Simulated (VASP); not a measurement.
Input of a VASP 6.6.1 run:

INCAR

```
PREC     = Accurate       # precision mode
ENCUT    = 520            # plane-wave cutoff, eV
EDIFF    = 1E-6           # SCF threshold, eV
ISMEAR   = 0              # smearing method
SIGMA    = 0.05           # smearing width, eV
LREAL    = Auto         
LASPH    = T              # aspherical terms in the spheres
NELM     = 120            # most SCF steps
ALGO     = Normal         # electronic algorithm
ISIF     = 2              # what is computed and relaxed
LWAVE    = F              # write WAVECAR
LCHARG   = F              # write CHGCAR
GGA      = PE             # functional
NBANDS   = 83             # bands
GGA_COMPAT= F
```

KPOINTS

```
Automatic mesh
0
Gamma
  2 2 2
```

File POSCAR:

```
Mg9O8
1.0
    0.0000000000      4.0260000000      4.0260000000
    4.0260000000      0.0000000000      4.0260000000
    4.0260000000      4.0260000000      0.0000000000
Mg O
9 8
Direct
   -0.0051736215     -0.0063646299      0.0183735718
   -0.0034737953     -0.0195470691      0.5310761302
    0.0278309737      0.4764072280      0.0205125435
   -0.0088782911      0.4915832091      0.5290345256
    0.4734108296      0.0225347740      0.0328827620
    0.4940869349     -0.0192496274      0.5311795827
    0.4774343020      0.4764812469      0.0203240189
    0.5884371585      0.5889451068      0.2358410333
    0.4581510184      0.4274562842      0.6580380030
    0.2351058122      0.2355427223      0.2965012419
    0.2286418281      0.2214612519      0.7899863388
    0.2188528316      0.7618575509      0.2535132886
    0.2307486339      0.7516356185      0.7891721311
    0.7617169647      0.2146742424      0.2645348982
    0.7621240686      0.2217922255      0.7894976403
    0.7677619225      0.7611595877      0.2543175609
    0.7324749131      0.7296487829      0.8076616990
```

Potentials or basis: VASP PAW PBE potentials, release 64 (Mg_sv, O).

Command:

```console
$ cat potpaw_PBE.64/Mg_sv/POTCAR potpaw_PBE.64/O/POTCAR > POTCAR
$ mpirun -np 1 vasp_std > vasp.out
```

Problem. What does it give for the largest force?

Solution. 0.631 eV/Å.

Problem. Estimate the band gap on the k mesh.

Solution. Zero (band 69 reaches 11.89 eV, above the bottom of band 70 at 11.65 eV).

Forces in eV/Å, atoms in the order of the input:
```
Mg  -0.124 -0.026  0.030
Mg   0.043 -0.108 -0.041
Mg   0.073  0.073 -0.183
Mg   0.013  0.003 -0.005
Mg  -0.129 -0.013  0.014
Mg   0.042  0.046  0.108
Mg   0.069  0.178 -0.076
Mg  -0.099 -0.008  0.016
Mg   0.588 -0.156  0.168
O   -0.027  0.058 -0.056
O   -0.012  0.011  0.048
O   -0.027 -0.027 -0.014
O   -0.165  0.042 -0.045
O   -0.150 -0.040  0.037
O   -0.012 -0.056 -0.012
O   -0.025  0.010  0.024
O   -0.056  0.013 -0.013
```

Caveat: the k points lie up to 0.68 Å⁻¹ apart.

Checking the settings:

A setting needs another look in the VASP run above. ENCUT = 520 eV leaves little margin over the default cutoff (ENMAX) of the Mg_sv potential. An incomplete basis shows most in the stress, where it acts as a false pressure (Pulay stress), and so also in a relaxed cell. The usual choice for stresses is about 1.3 times the largest ENMAX.

The run was repeated with this line in the INCAR, and nothing else changed:

```
ENCUT = 650
```

|  | first run | second run |
| --- | --- | --- |
| pressure (GPa) | 85.26 | 86.85 |
| largest force on an atom (eV/Å) | 0.631 | 0.630 |

With the change the pressure rises by 1.59 GPa. As far as this setting goes, the second run's values are the better ones. The other settings and the input cell are as before, and weren't tested.

Both runs used VASP 6.6.1, the later one in a build with local bug fixes that don't change this comparison. The second took 163 s on one core of an Intel Xeon 6975P-C, on a shared host.
